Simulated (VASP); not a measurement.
# InAs: GW quasiparticle gap, part 3 of 6

Wanted: how far GW moves the Kohn-Sham levels of InAs. The cell is of the zinc-blende type, one of the forms listed for this formula. The start is a cell from a database of measured crystal structures.

VASP 6.6.1, plane waves and PAW; the level of theory is named at each step.

So far, gap on the k-mesh (eV): step 4 (a start with a gap) 0.542.

The database entry behind the starting cell differs from later determinations by our own check (about 0.4 % short), so it need not match the best structure at ambient conditions.

### 6. evGW0

This step: evGW0 on HSE06; plane waves and PAW (In_d_GW, As_GW) (VASP 6.6.1).

The lowest NBANDSGW levels in G are updated for four passes while W stays fixed, so the result depends less on the starting levels.

The input, INCAR:

```
SYSTEM = InAs
PREC = Accurate
ENCUT = 300
ISMEAR = 0
SIGMA = 0.01
LREAL = .FALSE.
LHFCALC = .TRUE.
AEXX = 0.25
GGA = PE
HFSCREEN = 0.2
LASPH = .TRUE.
NBANDS = 304
PRECFOCK = Fast
ALGO = EVGW0
NELMGW = 4
ENCUTGW = 180
NOMEGA = 48
NBANDSGW = 20
LWAVE = .FALSE.
LCHARG = .FALSE.
```

The input, POSCAR:

```
InAs
1.0
    0.0000000000      3.0180000000      3.0180000000
    3.0180000000      0.0000000000      3.0180000000
    3.0180000000      3.0180000000      0.0000000000
In As
1 1
Direct
    0.0000000000      0.0000000000      0.0000000000
    0.7500000000      0.7500000000      0.7500000000
```

The input, KPOINTS:

```
Automatic mesh
0
Gamma
6 6 6
0 0 0
```

The projector-augmented-wave data sets are In_d_GW and As_GW (PBE family, release 64).

The WAVECAR or CHGCAR of an earlier step is read.

Launch:

```bash
$ mpirun -np 4 vasp_std
```

The log of the run:

```text
[banner, memory and clock lines left out]
running    4 mpi-ranks, on    1 nodes
 distrk:  each k-point on    4 cores,    1 groups
 distr:  one band on    1 cores,    4 groups

 POSCAR found type information on POSCAR InAs
 POSCAR found :  2 types and       2 ions
|                                                                             |
|           W    W    AA    RRRRR   N    N  II  N    N   GGGG   !!!           |
|           W    W   A  A   R    R  NN   N  II  NN   N  G    G  !!!           |
|           W    W  A    A  R    R  N N  N  II  N N  N  G       !!!           |
|           W WW W  AAAAAA  RRRRR   N  N N  II  N  N N  G  GGG   !            |
|           WW  WW  A    A  R   R   N   NN  II  N   NN  G    G                |
|           W    W  A    A  R    R  N    N  II  N    N   GGGG   !!!           |
|                                                                             |
|     The default for ENCUTGWSOFT is different in this version of VASP.       |
|     please manually set ENCUTGWSOFT =180 in the INCAR file.                 |
|                                                                             |

 LDA part: xc-table for (Slater+PW92), standard interpolation
 found WAVECAR, reading the header
 POSCAR, INCAR and KPOINTS ok, starting setup
 FFT: planning ... GRIDC
 FFT: planning ... GRID_SOFT
 FFT: planning ... GRID
 reading WAVECAR
 the WAVECAR file was read successfully
 initial charge from wavefunction
 available memory per node:    181.91 GB, setting MAXMEM to    186277

 The Fermi energy was updated, please check that it is located mid-gap
 values below the HOMO (VB) or above the LUMO (CB) will cause erroneous energies
 E-fermi :   3.4079

 calculate exact exchange contribution
 the WAVEDER file was read successfully
|                                                                             |
|           W    W    AA    RRRRR   N    N  II  N    N   GGGG   !!!           |
|           W    W   A  A   R    R  NN   N  II  NN   N  G    G  !!!           |
|           W    W  A    A  R    R  N N  N  II  N N  N  G       !!!           |
|           W WW W  AAAAAA  RRRRR   N  N N  II  N  N N  G  GGG   !            |
|           WW  WW  A    A  R   R   N   NN  II  N   NN  G    G                |
|           W    W  A    A  R    R  N    N  II  N    N   GGGG   !!!           |
|                                                                             |
|     Automatic setting of frequency mesh for GW failed. Frequency mesh       |
|     properly not suitable for determining QP energies. Consider             |
|     increasing number of kpoints.                                           |
|                                                                             |

energies w=
    0.000    0.000    0.248    0.000    0.495    0.000    0.741    0.000
    0.983    0.000    1.222    0.000    1.456    0.000    1.686    0.000
    1.912    0.000    2.134    0.000    2.352    0.000    2.566    0.000
    2.777    0.000    2.986    0.000    3.193    0.000    3.400    0.000
    3.606    0.000    3.813    0.000    4.022    0.000    4.233    0.000
    4.449    0.000    4.669    0.000    4.897    0.000    5.132    0.000
    5.378    0.000    5.636    0.000    5.908    0.000    6.198    0.000
    6.509    0.000    6.845    0.000    7.210    0.000    7.612    0.000
    8.059    0.000    8.561    0.000    9.131    0.000    9.786    0.000
   10.550    0.000   11.456    0.000   12.551    0.000   13.903    0.000
   15.617    0.000   17.861    0.000   20.927    0.000   25.360    0.000
   32.318    0.000   44.773    0.000   73.329    0.000  204.844    0.000
 responsefunction array rank=     312
 LDA part: xc-table for (Slater+PW92), standard interpolation

 min. memory requirement per mpi rank    543.7 MB, per node   2174.8 MB

 allocating  12 responsefunctions rank=   312
 shmem allocating  48 responsefunctions rank=   312
 response function shared by NCSHMEM nodes    1
 Doing           12  frequencies on each core in blocks of           48
NQ=   1    0.0000    0.0000    0.0000,
|.........|.........|.........|.........|.........|.........|.........|.........
 performed       1341000 updates of chi_q(r,r)
 total number of BLAS operations       1011.50 Gflops
NQ=   2    0.1667    0.0000    0.0000,
|.........|.........|.........|.........|.........|.........|.........|.........
 performed       3509000 updates of chi_q(r,r)
 total number of BLAS operations       2678.56 Gflops
NQ=   3    0.3333    0.0000    0.0000,
|.........|.........|.........|.........|.........|.........|.........|.........
 performed       5677000 updates of chi_q(r,r)
 total number of BLAS operations       4260.70 Gflops
NQ=   4    0.5000    0.0000    0.0000,
|.........|.........|.........|.........|.........|.........|.........|.........
 performed       7553000 updates of chi_q(r,r)
 total number of BLAS operations       5629.89 Gflops
NQ=   5    0.1667    0.1667    0.0000,
|.........|.........|.........|.........|.........|.........|.........|.........
 performed       9721000 updates of chi_q(r,r)
 total number of BLAS operations       7222.52 Gflops
NQ=   6    0.3333    0.1667    0.0000,
|.........|.........|.........|.........|.........|.........|.........|.........
 performed      12935000 updates of chi_q(r,r)
 total number of BLAS operations       9505.96 Gflops
NQ=   7    0.5000    0.1667    0.0000,
|.........|.........|.........|.........|.........|.........|.........|.........
 performed      16149000 updates of chi_q(r,r)
 total number of BLAS operations      11835.61 Gflops
NQ=   8   -0.3333    0.1667    0.0000,
|.........|.........|.........|.........|.........|.........|.........|.........
 performed      19363000 updates of chi_q(r,r)
 total number of BLAS operations      14134.41 Gflops
NQ=   9   -0.1667    0.1667    0.0000,
|.........|.........|.........|.........|.........|.........|.........|.........
 performed      22188000 updates of chi_q(r,r)
 total number of BLAS operations      16209.32 Gflops
NQ=  10    0.3333    0.3333    0.0000,
|.........|.........|.........|.........|.........|.........|.........|.........
 performed      24356000 updates of chi_q(r,r)
 total number of BLAS operations      17876.39 Gflops
NQ=  11    0.5000    0.3333    0.0000,
|.........|.........|.........|.........|.........|.........|.........|.........
 performed      27570000 updates of chi_q(r,r)
 total number of BLAS operations      20237.10 Gflops
NQ=  12   -0.3333    0.3333    0.0000,
|.........|.........|.........|.........|.........|.........|.........|.........
 performed      30395000 updates of chi_q(r,r)
 total number of BLAS operations      22177.31 Gflops
[...]
total number of BLAS operations      28426.03 Gflops
NQ=  16   -0.3333    0.5000    0.1667,
|.........|.........|.........|.........|.........|.........|.........|.........
 performed      41900000 updates of chi_q(r,r)
 total number of BLAS operations      30387.92 Gflops
 resolving degeneracies of screened two electron integrals

 calculate QP shifts <psi_nk| G(iteration)W_0 |psi_nk>: iteration 2
 allocating  12 responsefunctions rank=   312
 shmem allocating  48 responsefunctions rank=   312
 response function shared by NCSHMEM nodes    1
 Doing           12  frequencies on each core in blocks of           48
NQ=   1    0.0000    0.0000    0.0000,
|.........|.........|.........|.........|.........|.........|.........|.........
 performed       1341000 updates of chi_q(r,r)
 total number of BLAS operations       1011.50 Gflops
NQ=   2    0.1667    0.0000    0.0000,
|.........|.........|.........|.........|.........|.........|.........|.........
 performed       3509000 updates of chi_q(r,r)
 total number of BLAS operations       2678.56 Gflops
NQ=   3    0.3333    0.0000    0.0000,
|.........|.........|.........|.........|.........|.........|.........|.........
 performed       5677000 updates of chi_q(r,r)
 total number of BLAS operations       4260.70 Gflops
NQ=   4    0.5000    0.0000    0.0000,
|.........|.........|.........|.........|.........|.........|.........|.........
 performed       7553000 updates of chi_q(r,r)
 total number of BLAS operations       5629.89 Gflops
NQ=   5    0.1667    0.1667    0.0000,
|.........|.........|.........|.........|.........|.........|.........|.........
 performed       9721000 updates of chi_q(r,r)
 total number of BLAS operations       7222.52 Gflops
NQ=   6    0.3333    0.1667    0.0000,
|.........|.........|.........|.........|.........|.........|.........|.........
 performed      12935000 updates of chi_q(r,r)
 total number of BLAS operations       9505.96 Gflops
NQ=   7    0.5000    0.1667    0.0000,
|.........|.........|.........|.........|.........|.........|.........|.........
 performed      16149000 updates of chi_q(r,r)
 total number of BLAS operations      11835.61 Gflops
NQ=   8   -0.3333    0.1667    0.0000,
|.........|.........|.........|.........|.........|.........|.........|.........
 performed      19363000 updates of chi_q(r,r)
 total number of BLAS operations      14134.41 Gflops
NQ=   9   -0.1667    0.1667    0.0000,
|.........|.........|.........|.........|.........|.........|.........|.........
 performed      22188000 updates of chi_q(r,r)
 total number of BLAS operations      16209.32 Gflops
NQ=  10    0.3333    0.3333    0.0000,
|.........|.........|.........|.........|.........|.........|.........|.........
 performed      24356000 updates of chi_q(r,r)
 total number of BLAS operations      17876.39 Gflops
NQ=  11    0.5000    0.3333    0.0000,
|.........|.........|.........|.........|.........|.........|.........|.........
 performed      27570000 updates of chi_q(r,r)
 total number of BLAS operations      20237.10 Gflops
NQ=  12   -0.3333    0.3333    0.0000,
|.........|.........|.........|.........|.........|.........|.........|.........
 performed      30395000 updates of chi_q(r,r)
 total number of BLAS operations      22177.31 Gflops
NQ=  13    0.5000    0.5000    0.0000,
|.........|.........|.........|.........|.........|.........|.........|.........
 performed      32101000 updates of chi_q(r,r)
 total number of BLAS operations      23422.30 Gflops
NQ=  14    0.5000    0.3333    0.1667,
|.........|.........|.........|.........|.........|.........|.........|.........
 performed      35679000 updates of chi_q(r,r)
 total number of BLAS operations      26085.76 Gflops
NQ=  15   -0.3333    0.3333    0.1667,
|.........|.........|.........|.........|.........|.........|.........|.........
 performed      39063000 updates of chi_q(r,r)
 total number of BLAS operations      28426.03 Gflops
NQ=  16   -0.3333    0.5000    0.1667,
|.........|.........|.........|.........|.........|.........|.........|.........
 performed      41900000 updates of chi_q(r,r)
 total number of BLAS operations      30387.92 Gflops
 resolving degeneracies of screened two electron integrals

 calculate QP shifts <psi_nk| G(iteration)W_0 |psi_nk>: iteration 3
 allocating  12 responsefunctions rank=   312
 shmem allocating  48 responsefunctions rank=   312
 response function shared by NCSHMEM nodes    1
 Doing           12  frequencies on each core in blocks of           48
NQ=   1    0.0000    0.0000    0.0000,
|.........|.........|.........|.........|.........|.........|.........|.........
 performed       1341000 updates of chi_q(r,r)
 total number of BLAS operations       1011.50 Gflops
NQ=   2    0.1667    0.0000    0.0000,
|.........|.........|.........|.........|.........|.........|.........|.........
 performed       3509000 updates of chi_q(r,r)
 total number of BLAS operations       2678.56 Gflops
NQ=   3    0.3333    0.0000    0.0000,
|.........|.........|.........|.........|.........|.........|.........|.........
 performed       5677000 updates of chi_q(r,r)
 total number of BLAS operations       4260.70 Gflops
NQ=   4    0.5000    0.0000    0.0000,
|.........|.........|.........|.........|.........|.........|.........|.........
 performed       7553000 updates of chi_q(r,r)
 total number of BLAS operations       5629.89 Gflops
NQ=   5    0.1667    0.1667    0.0000,
|.........|.........|.........|.........|.........|.........|.........|.........
 performed       9721000 updates of chi_q(r,r)
 total number of BLAS operations       7222.52 Gflops
NQ=   6    0.3333    0.1667    0.0000,
|.........|.........|.........|.........|.........|.........|.........|.........
 performed      12935000 updates of chi_q(r,r)
 total number of BLAS operations       9505.96 Gflops
NQ=   7    0.5000    0.1667    0.0000,
|.........|.........|.........|.........|.........|.........|.........|.........
 performed      16149000 updates of chi_q(r,r)
 total number of BLAS operations      11835.61 Gflops
NQ=   8   -0.3333    0.1667    0.0000,
|.........|.........|.........|.........|.........|.........|.........|.........
 performed      19363000 updates of chi_q(r,r)
 total number of BLAS operations      14134.41 Gflops
NQ=   9   -0.1667    0.1667    0.0000,
|.........|.........|.........|.........|.........|.........|.........|.........
 performed      22188000 updates of chi_q(r,r)
 total number of BLAS operations      16209.32 Gflops
NQ=  10    0.3333    0.3333    0.0000,
|.........|.........|.........|.........|.........|.........|.........|.........
 performed      24356000 updates of chi_q(r,r)
 total number of BLAS operations      17876.39 Gflops
NQ=  11    0.5000    0.3333    0.0000,
|.........|.........|.........|.........|.........|.........|.........|.........
 performed      27570000 updates of chi_q(r,r)
 total number of BLAS operations      20237.10 Gflops
NQ=  12   -0.3333    0.3333    0.0000,
|.........|.........|.........|.........|.........|.........|.........|.........
 performed      30395000 updates of chi_q(r,r)
 total number of BLAS operations      22177.31 Gflops
NQ=  13    0.5000    0.5000    0.0000,
|.........|.........|.........|.........|.........|.........|.........|.........
 performed      32101000 updates of chi_q(r,r)
 total number of BLAS operations      23422.30 Gflops
NQ=  14    0.5000    0.3333    0.1667,
|.........|.........|.........|.........|.........|.........|.........|.........
 performed      35679000 updates of chi_q(r,r)
 total number of BLAS operations      26085.76 Gflops
NQ=  15   -0.3333    0.3333    0.1667,
|.........|.........|.........|.........|.........|.........|.........|.........
 performed      39063000 updates of chi_q(r,r)
 total number of BLAS operations      28426.03 Gflops
NQ=  16   -0.3333    0.5000    0.1667,
|.........|.........|.........|.........|.........|.........|.........|.........
 performed      41900000 updates of chi_q(r,r)
 total number of BLAS operations      30387.92 Gflops
 resolving degeneracies of screened two electron integrals

 calculate QP shifts <psi_nk| G(iteration)W_0 |psi_nk>: iteration 4
 entering main loop
```

Elapsed: 62 min, on 4 MPI ranks of AMD EPYC 7R43, shared host; peak memory 2.4 GiB; 4.1 h of CPU time.

### Rerun on a finer frequency grid

One thing was left open. The log of the run of step 6 says:

```text
 -----------------------------------------------------------------------------
|                                                                             |
|           W    W    AA    RRRRR   N    N  II  N    N   GGGG   !!!           |
|           W    W   A  A   R    R  NN   N  II  NN   N  G    G  !!!           |
|           W    W  A    A  R    R  N N  N  II  N N  N  G       !!!           |
|           W WW W  AAAAAA  RRRRR   N  N N  II  N  N N  G  GGG   !            |
|           WW  WW  A    A  R   R   N   NN  II  N   NN  G    G                |
|           W    W  A    A  R    R  N    N  II  N    N   GGGG   !!!           |
|                                                                             |
|     Automatic setting of frequency mesh for GW failed. Frequency mesh       |
|     properly not suitable for determining QP energies. Consider             |
|     increasing number of kpoints.                                           |
|                                                                             |
 -----------------------------------------------------------------------------
```

With NOMEGA = 48 and the range left to VASP, the grid reaches 205 eV, and near 10 eV its points lie 0.76 eV apart. Its first step, 0.25 eV, is too large beside a starting gap of 0.54 eV. The warning suggests more k points, but the grid itself can be refined on the same mesh. Unless CSHIFT is set, fewer frequencies also mean a wider broadening of the response, and a wide broadening shifts the quasiparticle levels.

The cure is more frequencies, with the end of the grid's dense part (OMEGAMAX) set by hand. CSHIFT is fixed as well, or the broadening would change with every grid. After a fresh ground state and empty bands, the GW step runs with these changes:

```diff
-NOMEGA = 48
+NOMEGA = 384
+MAXMEM = 1400
+OMEGAMAX = 30
+CSHIFT = 0.2
```

MAXMEM only caps each rank's memory. Started by `mpirun -np 19 vasp_std`, it gives these band edges in OUTCAR:

```text
 k-point   1 :       0.0000    0.0000    0.0000
  band No. old QP-enery  QP-energies   sigma(KS)   T+V_ion+V_H  V^pw_x(r,r')   Z            occupation Imag(sigma)
    ...
      9       2.8493       2.8457     -12.2664      15.1109     -13.1074       0.7568       2.0000       0.0159
     10       3.5579       3.5547     -10.4744      14.0281      -7.0119       0.7711       0.0000      -0.0654
```

The series that tests it:

| run | NOMEGA | OMEGAMAX (eV) | CSHIFT (eV) | spacing near 10 eV (eV) | grid warning | gap (eV) | wall time |
| --- | --- | --- | --- | --- | --- | --- | --- |
| first run | 48 | default | default | 0.76 | yes | 0.717 | 62 min |
| the same again | 48 | default | default | 0.76 | yes | 0.718 | 24 min |
| test | 192 | 30 | 0.4 | 0.19 | no | 0.747 | 30 min |
| test | 192 | 30 | 0.2 | 0.19 | no | 0.709 | 28 min |
| rerun | 384 | 30 | 0.2 | 0.15 | no | 0.709 | 35 min |
| test | 384 | 30 | 0.1 | 0.15 | no | 0.694 | 50 min |

Doubling the grid from 192 to 384 points moves the gap by under 1 meV, and the warning is gone. Halving the broadening from 0.4 to 0.2 eV moves it by 38 meV, and halving it again by 15 meV. So the frequency integration is now good to about 0.04 eV. The first run was on 4 MPI ranks of AMD EPYC 7R43 (Zen 3), shared host. The new runs used another build of VASP 6.6.1, on 19 MPI ranks of AMD EPYC (Zen 3) in a virtual machine, shared host.

The gap goes from 0.717 to 0.709 eV. So the coarse grid happened to matter little here, which only the rerun could show. The reruns keep the bands, response cutoff and k mesh of the first, so they say nothing about convergence in those.

(Continued in part 4 of 6.)

[Lines on the potential files, build, host, timing and source positions are cut from VASP's logs without a mark.]

[Logs are printed without paths, hosts, clocks, repeated set-up lines and the standing remarks that a program may print on its own settings, such as how far it seeks lower states.]

[Hosts, paths, dates, database ids (printed as entryN), source tags and the programs' standing remarks are cut or masked in the printed files.]

[Pressures printed for these runs are not shown converged in the cutoff: they can be off by several GPa and have the wrong sign.]

[In band tables of VASP the shares of atoms and orbitals are scaled to a sum of 1 inside the atoms' spheres.]
